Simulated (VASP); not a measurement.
Mg2H3:

```
Mg H
1.0
     4.11155    0.00000    0.00000
     0.00000    3.41480    2.21057
     0.00000   -3.41480    2.21057
Mg H
2 3
Cartesian
  2.0558 -2.1520 1.6305
  2.0558 2.1520 1.6305
  0.0000 0.0000 3.0290
  3.3739 0.0000 0.5536
  0.7377 0.0000 0.5536
```

The cell was built from a structure type or drawn by symmetry, and may not be a known phase.

| Quantity | Value |
| --- | --- |
| Program | VASP 6.6.1 |
| Task | relaxation of cell and atoms |
| Functional | PBE |
| Potentials or basis | VASP PAW PBE potentials, release 64 (Mg_sv, H) |
| Cutoff | 600 eV |
| k mesh | 4 × 6 × 6 |
| Occupations | gaussian, width 0.1 eV |
| Spin | no spin polarisation |

At the start: pressure 5.5 GPa; volume 12.41 Å³/atom.

Question: How do energy, volume and symmetry change on relaxing?

Answer: Over 44 steps the energy falls by 576.5 meV/atom and the volume is 12.25 Å³/atom (-1.3 %); space group Amm2 (No. 38, to 0.1 Å) before and after.

The path:
| step | energy change (eV) | largest force (eV/Å) | pressure (GPa) | volume (Å³) |
| --- | --- | --- | --- | --- |
| 1 | 0.0000 | 0.5781 | 5.49 | 62.07 |
| 3 | -1.4167 | 1.3035 | -4.02 | 67.85 |
| 5 | -1.7407 | 0.7989 | -3.70 | 65.58 |
| 7 | -1.7977 | 1.2048 | -3.46 | 63.66 |
| 9 | 0.1668 | 12.3831 | 9.04 | 53.64 |
| 11 | -1.7617 | 2.1251 | -0.42 | 57.28 |
| 13 | -1.9153 | 0.7209 | -2.12 | 58.78 |
| 15 | -1.9950 | 1.9205 | 5.30 | 56.05 |
| 17 | -2.1306 | 0.8412 | 3.43 | 56.73 |
| 19 | -2.3221 | 0.9991 | 3.04 | 56.65 |
| 21 | -2.5146 | 0.7736 | -1.80 | 58.96 |
| 23 | -2.6670 | 0.4044 | 1.66 | 58.60 |
| 25 | -2.7197 | 0.8082 | 0.49 | 59.81 |
| 27 | -2.7869 | 0.4535 | 0.52 | 61.60 |
| 29 | -2.8034 | 0.3033 | -1.20 | 62.78 |
| 31 | -2.8331 | 0.3773 | -1.43 | 63.23 |
| 33 | -2.8602 | 0.3680 | -0.54 | 61.99 |
| 35 | -2.8708 | 0.1469 | 0.74 | 61.04 |
| 37 | -2.8783 | 0.0675 | -0.01 | 60.93 |
| 39 | -2.8792 | 0.1352 | -0.11 | 60.91 |
| 41 | -2.8809 | 0.0508 | 0.34 | 60.76 |
| 43 | -2.8821 | 0.1091 | 0.01 | 61.16 |
| 44 | -2.8825 | 0.0242 | -0.14 | 61.25 |

Final structure:
```
CELL_PARAMETERS angstrom
2.93592 0.00000 0.00000
0.00000 4.16284 2.50589
0.00000 -4.16284 2.50589
ATOMIC_POSITIONS crystal
Mg 0.50000 0.91596 0.57009
Mg 0.50000 0.57009 0.91596
H 0.00000 0.73465 0.73465
H 0.86844 0.22622 0.22622
H 0.13156 0.22622 0.22622
```

Caveat: the k points lie up to 0.54 Å⁻¹ apart in the final cell, too coarse for converged energies and pressures of a metal; the cutoff is under 1.25 times the usual one of these potentials, so pressure, stress and relaxed cells hold a basis-set (Pulay) error; a cell axis changed by over 15 % at a fixed basis, so the end point is rough.

A closer look at the VASP input:

A setting needs another look in the VASP run above. ENCUT = 600 eV leaves little margin over the default cutoff (ENMAX) of the Mg_sv potential. An incomplete basis shows most in the stress, where it acts as a false pressure (Pulay stress), and so also in a relaxed cell. The usual choice for stresses is about 1.3 times the largest ENMAX.

The run was repeated with this line in the INCAR, all else as before:

```
ENCUT = 650
```

|  | first run | second run |
| --- | --- | --- |
| relaxed volume per atom (Å³) | 12.25 | 12.79 |
| relaxed length of the first cell vector (Å) | 2.936 | 2.937 |
| relaxed length of the second cell vector (Å) | 4.859 | 4.980 |
| relaxed length of the third cell vector (Å) | 4.859 | 4.980 |

With the change the relaxed volume per atom grows by 0.54 Å³ (4.4 %). As far as this setting goes, the second run's values are the better ones. But the second run ends far from its input cell, whose plane waves it kept, so it should be relaxed again from there. The other settings and the input cell are as before, and weren't tested. The table's cell vectors are those of the input file, which needn't be the axes named or drawn above.

Both runs used VASP 6.6.1, the later one in a build with local bug fixes that don't change this comparison. The second took 10 min on one core of an Intel Xeon 6975P-C, on a shared host.

Launch command:

```sh
cat potpaw_PBE.64/Mg_sv/POTCAR potpaw_PBE.64/H/POTCAR > POTCAR
mpirun -np 1 vasp_std > vasp.out
```
